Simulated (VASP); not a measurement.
# Quasiparticle energies of VBiO4 (Dreyerite) in VASP, part 2 of 6

How does the gap of VBiO4 (Dreyerite) change from the starting functional to GW? The cell has space group I4_1/amd. The start is a cell from a database of measured crystal structures.

VASP 6.6.1, plane waves and PAW; the level of theory is named at each step.

So far: Starting point; Ground state.

### Step 2. Ground state (continued)

Level of this step: r2SCAN, DFT+U (V d 5.3 eV), spin-polarised from an antiferromagnetic start; plane waves and PAW (V_sv_GW, Bi_d_GW, O_GW) (VASP).

The spin moment in the PAW sphere vanishes on all atoms.

The cell has a gap of 3.76 eV on this mesh. Spin-orbit coupling is left out, which can shift or reorder these edges. Forces of up to 1.4 eV/Å remain in these settings.

### Step 3. Empty bands, functional r2SCAN, Hubbard V: shell: d, U: 5.3

ALGO = Exact makes the empty bands from the converged ground state in one step. LOPTICS writes the k-derivatives of the orbitals (WAVEDER), which give the long-wavelength limit of the screening.

INCAR

```
SYSTEM = VBiO4
PREC = Accurate
ENCUT = 440
ISMEAR = 0
SIGMA = 0.01
LREAL = .FALSE.
METAGGA = R2SCAN
LASPH = .TRUE.
NBANDS = 672
ISPIN = 2
MAGMOM = 2 -2 0 0 0 0 0 0 0 0 0 0
LDAU = .TRUE.
LDAUTYPE = 2
LDAUL = 2 -1 -1
LDAUU = 5.3 0 0
LDAUJ = 0 0 0
LMAXMIX = 4
ALGO = Exact
NELM = 1
LWAVE = .TRUE.
LCHARG = .FALSE.
LOPTICS = .TRUE.
NEDOS = 1000
CSHIFT = 0.1
```

POSCAR

```
VBiO4
1.0
   -3.6515000000      3.6515000000      3.2920000000
    3.6515000000     -3.6515000000      3.2920000000
    3.6515000000      3.6515000000     -3.2920000000
V Bi O
2 2 8
Direct
    0.5000000000      0.5000000000      0.0000000000
    0.2500000000      0.7500000000      0.5000000000
    0.7500000000      0.2500000000      0.5000000000
    0.0000000000      0.0000000000      0.0000000000
    0.1550000000      0.3330000000      0.8220000000
    0.0830000000      0.7610000000      0.6780000000
    0.5110000000      0.3330000000      0.1780000000
    0.0830000000      0.4050000000      0.3220000000
    0.5950000000      0.9170000000      0.6780000000
    0.6670000000      0.8450000000      0.1780000000
    0.2390000000      0.9170000000      0.3220000000
    0.6670000000      0.4890000000      0.8220000000
```

KPOINTS

```
Automatic mesh
0
Gamma
2 2 2
0 0 0
```

The projector-augmented-wave data sets are V_sv_GW, Bi_d_GW and O_GW (PBE family, release 64).

Command:

```bash
$ mpirun -np 16 vasp_std
```

The program printed:

```text
[banner, memory and clock lines left out]
running   16 mpi-ranks, on    1 nodes
 distrk:  each k-point on   16 cores,    1 groups
 distr:  one band on    1 cores,   16 groups

 POSCAR found type information on POSCAR V BiO
 POSCAR found :  3 types and      12 ions
 [... a notice as in an earlier step ...]

 [... a notice as in an earlier step ...]

 LDA part: xc-table for (None), standard interpolation
 found WAVECAR, reading the header
  number of bands has changed, file:    80 present:   672
  trying to continue reading WAVECAR, but it might fail
 POSCAR, INCAR and KPOINTS ok, starting setup
 FFT: planning ... GRIDC
 FFT: planning ... GRID_SOFT
 FFT: planning ... GRID
 reading WAVECAR
 random initialization beyond band           80
 the WAVECAR file was read successfully
 initial charge from wavefunction
 entering main loop
       N       E                     dE             d eps       ncg     rms          rms(c)
DIA:   1    -0.212708693974E+03   -0.21271E+03    0.00000E+00     0   0.000E+00
   1 F= -.21270869E+03 E0= -.21270869E+03  d E =-.186725E-87  mag=     0.0000
 writing wavefunctions
 optical routines
 imaginary and real dielectric function
 direction            1
 direction            2
 direction            3
```

Elapsed: 2.1 min, on 16 MPI ranks of AMD EPYC 7R43, shared host; peak memory 5.7 GiB.

OUTCAR, selected parts (step 3):

```text
 Found      4 irreducible k-points:

   k-points           NKPTS =      4   k-points in BZ     NKDIM =      4   number of bands    NBANDS=    672

   NELECT =     108.0000    total number of electrons

 E-fermi :   1.2502

 spin component 1
 k-point     1 :       0.0000    0.0000    0.0000
  band No.  band energies     occupation
    ...
     50       0.3638      1.00000
     51       0.5048      1.00000
     52       0.6874      1.00000
     53       0.6874      1.00000
     54       0.8864      1.00000
     55       5.3075      0.00000
     56       5.3737      0.00000
     57       5.8213      0.00000
     58       5.9036      0.00000
     59       6.1510      0.00000
    ...

 k-point     2 :       0.5000    0.0000    0.0000
  band No.  band energies     occupation
    ...
     50       0.2662      1.00000
     51       0.3585      1.00000
     52       0.6144      1.00000
     53       0.7456      1.00000
     54       1.1102      1.00000
     55       4.8671      0.00000
     56       5.3231      0.00000
     57       5.4513      0.00000
     58       5.6243      0.00000
     59       6.0153      0.00000
    ...

 k-point     3 :       0.5000    0.5000    0.0000
  band No.  band energies     occupation
    ...
     50       0.1486      1.00000
     51       0.5773      1.00000
     52       0.5773      1.00000
     53       0.8194      1.00000
     54       0.8194      1.00000
     55       5.4016      0.00000
     56       5.4016      0.00000
     57       5.7033      0.00000
     58       5.7033      0.00000
     59       5.8012      0.00000
    ...

 k-point     4 :       0.5000    0.5000    0.5000
  band No.  band energies     occupation
    ...
     51       0.4627      1.00000
     52       0.4627      1.00000
     53       0.6236      1.00000
     54       0.6236      1.00000
     55       5.1941      0.00000
     56       5.1941      0.00000
     57       5.5067      0.00000
     58       5.5067      0.00000
     59       5.8161      0.00000
     60       5.8161      0.00000
    ...

  Total       -0.9054837     -0.9054837     -3.1751492      0.0000000     -0.0000000      0.0000000
  in kB       -8.2628296     -8.2628296    -28.9742563      0.0000000     -0.0000000      0.0000000
  external PRESSURE =     -15.1666385 kB  Pullay stress =       0.0000000 kB

 POSITION                                       TOTAL-FORCE (eV/Angst)
 -----------------------------------------------------------------------------------
      0.00000      0.00000      3.29200        -0.000000      0.000000      0.000000
      3.65150      0.00000      1.64600        -0.000000      0.000000      0.000000
      0.00000      3.65150      1.64600        -0.000000      0.000000      0.000000
      0.00000      0.00000      0.00000        -0.000000      0.000000      0.000000
      3.65150      2.35157     -1.09953        -0.000000     -1.135202     -0.786693
      4.95143     -0.00000      0.54647         1.135202      0.000000     -0.786693
     -0.00000      1.29993      2.19247        -0.000000      1.135202     -0.786693
      2.35157      0.00000      0.54647        -1.135202      0.000000     -0.786693
      3.65150      1.29993      2.74553        -0.000000      1.135202      0.786693
      1.29993      0.00000      4.39153         1.135202      0.000000      0.786693
      3.65150     -1.29993      2.74553        -0.000000     -1.135202      0.786693
      2.35157      3.65150      1.09953        -1.135202      0.000000      0.786693
 -----------------------------------------------------------------------------------
    total drift:                               -0.000000     -0.000000      0.000000

  FREE ENERGIE OF THE ION-ELECTRON SYSTEM (eV)
  ---------------------------------------------------
  free  energy   TOTEN  =      -212.7086939738 eV

  energy  without entropy=     -212.7086939738  energy(sigma->0) =     -212.70869397

 plasma frequency squared (from intraband transitions) (eV^2)
  --------------------------------------------------------------------------------------
       0.000       0.000       0.000
       0.000       0.000       0.000
       0.000       0.000       0.000

[... 8 parts as in an earlier step ...]

[... 3 further parts left out ...]
```

The magnetic state follows from one typed start and may not be the lowest.

WAVECAR now holds 672 bands for 108 electrons. Its independent-particle dielectric tensor has xx, yy, zz = 5.0, 5.0, 6.2 on this mesh. It isn't tested for convergence in mesh or bands and lacks local fields, and at a small direct gap a coarse mesh makes it too large, which overscreens the GW step.

### Step 4. evGW0

This step: evGW0 on r2SCAN+U, spin-polarised from an antiferromagnetic start; plane waves and PAW (V_sv_GW, Bi_d_GW, O_GW) (VASP 6.6.1).

The lowest NBANDSGW levels in G are updated for four passes while W stays fixed, so the result depends less on the starting levels. The Hubbard tags are dropped, since the self-energy takes the place of U.

INCAR

```
SYSTEM = VBiO4
PREC = Accurate
ENCUT = 440
ISMEAR = 0
SIGMA = 0.01
LREAL = .FALSE.
METAGGA = R2SCAN
LASPH = .TRUE.
NBANDS = 672
ISPIN = 2
MAGMOM = 2 -2 0 0 0 0 0 0 0 0 0 0
LMAXMIX = 4
ALGO = EVGW0
NELMGW = 4
ENCUTGW = 140
NOMEGA = 48
PRECFOCK = Fast
NBANDSGW = 64
LWAVE = .FALSE.
LCHARG = .FALSE.
```

POSCAR is that of step 3.

KPOINTS is that of step 3.

Command:

```bash
$ mpirun -np 16 vasp_std
```

The program printed:

```text
[banner, memory and clock lines left out]
running   16 mpi-ranks, on    1 nodes
 distrk:  each k-point on   16 cores,    1 groups
 distr:  one band on    1 cores,   16 groups

 POSCAR found type information on POSCAR V BiO
 POSCAR found :  3 types and      12 ions
 [... a notice as in an earlier step ...]

 [... a notice as in an earlier step ...]

|                                                                             |
|           W    W    AA    RRRRR   N    N  II  N    N   GGGG   !!!           |
|           W    W   A  A   R    R  NN   N  II  NN   N  G    G  !!!           |
|           W    W  A    A  R    R  N N  N  II  N N  N  G       !!!           |
|           W WW W  AAAAAA  RRRRR   N  N N  II  N  N N  G  GGG   !            |
|           WW  WW  A    A  R   R   N   NN  II  N   NN  G    G                |
|           W    W  A    A  R    R  N    N  II  N    N   GGGG   !!!           |
|                                                                             |
|     The default for ENCUTGWSOFT is different in this version of VASP.       |
|     please manually set ENCUTGWSOFT =140 in the INCAR file.                 |
|                                                                             |

 LDA part: xc-table for (None), standard interpolation
 found WAVECAR, reading the header
 POSCAR, INCAR and KPOINTS ok, starting setup
 FFT: planning ... GRIDC
 FFT: planning ... GRID_SOFT
 FFT: planning ... GRID
 reading WAVECAR
 the WAVECAR file was read successfully
 initial charge from wavefunction
 available memory per node:     44.95 GB, setting MAXMEM to     46024

 The Fermi energy was updated, please check that it is located mid-gap
 values below the HOMO (VB) or above the LUMO (CB) will cause erroneous energies
 E-fermi :   2.9886

 calculate exact exchange contribution
 the WAVEDER file was read successfully
|                                                                             |
|           W    W    AA    RRRRR   N    N  II  N    N   GGGG   !!!           |
|           W    W   A  A   R    R  NN   N  II  NN   N  G    G  !!!           |
|           W    W  A    A  R    R  N N  N  II  N N  N  G       !!!           |
|           W WW W  AAAAAA  RRRRR   N  N N  II  N  N N  G  GGG   !            |
|           WW  WW  A    A  R   R   N   NN  II  N   NN  G    G                |
|           W    W  A    A  R    R  N    N  II  N    N   GGGG   !!!           |
|                                                                             |
|     Automatic setting of frequency mesh for GW failed. Frequency mesh       |
|     properly not suitable for determining QP energies. Consider             |
|     increasing number of kpoints.                                           |
|                                                                             |

energies w=
    0.000    0.000    2.214    0.000    4.420    0.000    6.609    0.000
    8.776    0.000   10.913    0.000   13.018    0.000   15.086    0.000
   17.119    0.000   19.114    0.000   21.075    0.000   23.004    0.000
[... 5 lines left out ...]
   68.568    0.000   72.152    0.000   76.105    0.000   80.506    0.000
   85.456    0.000   91.085    0.000   97.564    0.000  105.124    0.000
  114.084    0.000  124.895    0.000  138.214    0.000  155.046    0.000
  176.993    0.000  206.788    0.000  249.492    0.000  315.664    0.000
 responsefunction array rank=     672
 LDA part: xc-table for (None), standard interpolation

 min. memory requirement per mpi rank    565.1 MB, per node   9041.6 MB

 allocating   3 responsefunctions rank=   672
 shmem allocating  48 responsefunctions rank=   672
 response function shared by NCSHMEM nodes    1
 Doing            3  frequencies on each core in blocks of           48
NQ=   1    0.0000    0.0000    0.0000,
|.|....|......|.........|.........|.|.........|....|.........|......|.........|.........|.........|.........|.........|.........|.........|.........|.........|.........|.........|.........|.........|.........
 performed       1756000 updates of chi_q(r,r)
 total number of BLAS operations       5953.66 Gflops
NQ=   2    0.5000    0.0000    0.0000,
|.|....|......|.........|.........|.|.........|....|.........|......|.........|.........|.........|.........|.........|.........|.........|.........|.........|.........|.........|.........|.........|.........
 performed       4200000 updates of chi_q(r,r)
 total number of BLAS operations      14522.77 Gflops
NQ=   3    0.5000    0.5000    0.0000,
|.|....|......|.........|.........|.|.........|....|.........|......|.........|.........|.........|.........|.........|.........|.........|.........|.........|.........|.........|.........|.........|.........
 performed       6300000 updates of chi_q(r,r)
 total number of BLAS operations      21796.90 Gflops
NQ=   4    0.5000    0.5000    0.5000,
|.|....|......|.........|.........|.|.........|....|.........|......|.........|.........|.........|.........|.........|.........|.........|.........|.........|.........|.........|.........|.........|.........
 performed       8056000 updates of chi_q(r,r)
 total number of BLAS operations      27953.46 Gflops
 resolving degeneracies of screened two electron integrals

 calculate QP shifts <psi_nk| G(iteration)W_0 |psi_nk>: iteration 1
 allocating   3 responsefunctions rank=   672
 shmem allocating  48 responsefunctions rank=   672
 response function shared by NCSHMEM nodes    1
 Doing            3  frequencies on each core in blocks of           48
NQ=   1    0.0000    0.0000    0.0000,
|.|....|......|.........|.........|.|.........|....|.........|......|.........|.........|.........|.........|.........|.........|.........|.........|.........|.........|.........|.........|.........|.........
 performed       1756000 updates of chi_q(r,r)
 total number of BLAS operations       5953.66 Gflops
NQ=   2    0.5000    0.0000    0.0000,
|.|....|......|.........|.........|.|.........|....|.........|......|.........|.........|.........|.........|.........|.........|.........|.........|.........|.........|.........|.........|.........|.........
 performed       4200000 updates of chi_q(r,r)
 total number of BLAS operations      14522.77 Gflops
NQ=   3    0.5000    0.5000    0.0000,
|.|....|......|.........|.........|.|.........|....|.........|......|.........|.........|.........|.........|.........|.........|.........|.........|.........|.........|.........|.........|.........|.........
 performed       6300000 updates of chi_q(r,r)
 total number of BLAS operations      21796.90 Gflops
NQ=   4    0.5000    0.5000    0.5000,
|.|....|......|.........|.........|.|.........|....|.........|......|.........|.........|.........|.........|.........|.........|.........|.........|.........|.........|.........|.........|.........|.........
 performed       8056000 updates of chi_q(r,r)
 total number of BLAS operations      27953.46 Gflops
 resolving degeneracies of screened two electron integrals

 calculate QP shifts <psi_nk| G(iteration)W_0 |psi_nk>: iteration 2
 allocating   3 responsefunctions rank=   672
 shmem allocating  48 responsefunctions rank=   672
 response function shared by NCSHMEM nodes    1
 Doing            3  frequencies on each core in blocks of           48
NQ=   1    0.0000    0.0000    0.0000,
|.|....|......|.........|.........|.|.........|....|.........|......|.........|.........|.........|.........|.........|.........|.........|.........|.........|.........|.........|.........|.........|.........
 performed       1756000 updates of chi_q(r,r)
 total number of BLAS operations       5953.66 Gflops
NQ=   2    0.5000    0.0000    0.0000,
|.|....|......|.........|.........|.|.........|....|.........|......|.........|.........|.........|.........|.........|.........|.........|.........|.........|.........|.........|.........|.........|.........
 performed       4200000 updates of chi_q(r,r)
 total number of BLAS operations      14522.77 Gflops
NQ=   3    0.5000    0.5000    0.0000,
|.|....|......|.........|.........|.|.........|....|.........|......|.........|.........|.........|.........|.........|.........|.........|.........|.........|.........|.........|.........|.........|.........
 performed       6300000 updates of chi_q(r,r)
 total number of BLAS operations      21796.90 Gflops
NQ=   4    0.5000    0.5000    0.5000,
|.|....|......|.........|.........|.|.........|....|.........|......|.........|.........|.........|.........|.........|.........|.........|.........|.........|.........|.........|.........|.........|.........
 performed       8056000 updates of chi_q(r,r)
 total number of BLAS operations      27953.46 Gflops
 resolving degeneracies of screened two electron integrals

 calculate QP shifts <psi_nk| G(iteration)W_0 |psi_nk>: iteration 3
 allocating   3 responsefunctions rank=   672
 shmem allocating  48 responsefunctions rank=   672
 response function shared by NCSHMEM nodes    1
 Doing            3  frequencies on each core in blocks of           48
NQ=   1    0.0000    0.0000    0.0000,
|.|....|......|.........|.........|.|.........|....|.........|......|.........|.........|.........|.........|.........|.........|.........|.........|.........|.........|.........|.........|.........|.........
 performed       1756000 updates of chi_q(r,r)
 total number of BLAS operations       5953.66 Gflops
NQ=   2    0.5000    0.0000    0.0000,
|.|....|......|.........|.........|.|.........|....|.........|......|.........|.........|.........|.........|.........|.........|.........|.........|.........|.........|.........|.........|.........|.........
 performed       4200000 updates of chi_q(r,r)
 total number of BLAS operations      14522.77 Gflops
NQ=   3    0.5000    0.5000    0.0000,
|.|....|......|.........|.........|.|.........|....|.........|......|.........|.........|.........|.........|.........|.........|.........|.........|.........|.........|.........|.........|.........|.........
 performed       6300000 updates of chi_q(r,r)
 total number of BLAS operations      21796.90 Gflops
NQ=   4    0.5000    0.5000    0.5000,
|.|....|......|.........|.........|.|.........|....|.........|......|.........|.........|.........|.........|.........|.........|.........|.........|.........|.........|.........|.........|.........|.........
 performed       8056000 updates of chi_q(r,r)
 total number of BLAS operations      27953.46 Gflops
 resolving degeneracies of screened two electron integrals

 calculate QP shifts <psi_nk| G(iteration)W_0 |psi_nk>: iteration 4
 entering main loop
```

Run time: 16 min. Hardware: 16 MPI ranks; peak memory 10 GiB.

### A fault in the set-up: too few frequencies

The log of the run of step 4 flags a fault:

```text
 -----------------------------------------------------------------------------
|                                                                             |
|           W    W    AA    RRRRR   N    N  II  N    N   GGGG   !!!           |
|           W    W   A  A   R    R  NN   N  II  NN   N  G    G  !!!           |
|           W    W  A    A  R    R  N N  N  II  N N  N  G       !!!           |
|           W WW W  AAAAAA  RRRRR   N  N N  II  N  N N  G  GGG   !            |
|           WW  WW  A    A  R   R   N   NN  II  N   NN  G    G                |
|           W    W  A    A  R    R  N    N  II  N    N   GGGG   !!!           |
|                                                                             |
|     Automatic setting of frequency mesh for GW failed. Frequency mesh       |
|     properly not suitable for determining QP energies. Consider             |
|     increasing number of kpoints.                                           |
|                                                                             |
 -----------------------------------------------------------------------------
```

NOMEGA = 48 has to cover frequencies up to 316 eV, and near 10 eV its points are 2.14 eV apart. Its first step, 2.21 eV, is too large beside a starting gap of 3.76 eV. The warning suggests more k points, but the grid itself can be refined on the same mesh. Unless CSHIFT is set, fewer frequencies also mean a wider broadening of the response, and a wide broadening shifts the quasiparticle levels.

The rerun takes more frequencies, sets the end of the grid's dense part (OMEGAMAX), and fixes CSHIFT so that grid and broadening can be tested one at a time. After a fresh ground state and empty bands, the GW step runs with these changes:

```diff
-NOMEGA = 48
+NOMEGA = 384
+MAXMEM = 1400
+OMEGAMAX = 30
+CSHIFT = 0.2
```

MAXMEM only caps each rank's memory. One finer run alone wouldn't show convergence, so it is part of a series:

| run | NOMEGA | OMEGAMAX (eV) | CSHIFT (eV) | spacing near 10 eV (eV) | grid warning | gap (eV) | wall time |
| --- | --- | --- | --- | --- | --- | --- | --- |
| first run | 48 | default | default | 2.14 | yes | 5.404 | 16 min |
| the same again | 48 | default | default | 2.14 | yes | 5.403 | 12 min |
| test | 192 | 30 | 0.4 | 0.30 | no | 4.373 | 18 min |
| test | 192 | 30 | 0.2 | 0.30 | no | 4.347 | 17 min |
| rerun | 384 | 30 | 0.2 | 0.15 | no | 4.358 | 25 min |

Doubling the grid from 192 to 384 points moves the gap by 11 meV, and the warning is gone. Halving the broadening from 0.4 to 0.2 eV moves it by 26 meV. The rerun is thus converged in the frequency integration to about 0.03 eV. The first run was on 16 MPI ranks of AMD EPYC 7R43 (Zen 3), shared host. The new runs used another build of VASP 6.6.1, on 32 MPI ranks of AMD EPYC (Zen 3) in a virtual machine, shared host.

The quasiparticle gap on this mesh is 4.36 eV, not 5.40 eV: the first grid put it 1.05 eV (24 %) too high. The GW correction to the starting gap is +0.60 eV in place of +1.65 eV. Any other number above that rests on the quasiparticle levels is still that of the coarse grid. The reruns keep the bands, response cutoff and k mesh of the first, so they say nothing about convergence in those.

(Continued in part 3 of 6.)

[Lines on the potential files, build, host, timing and source positions are cut from VASP's logs without a mark.]

[Logs are printed without paths, hosts, clocks, repeated set-up lines and the standing remarks that a program may print on its own settings, such as how far it seeks lower states.]

[Hosts, paths, dates, database ids (printed as entryN), source tags and the programs' standing remarks are cut or masked in the printed files.]

[Pressures printed for these runs are not shown converged in the cutoff: they can be off by several GPa and have the wrong sign.]

[In band tables of VASP the shares of atoms and orbitals are scaled to a sum of 1 inside the atoms' spheres.]
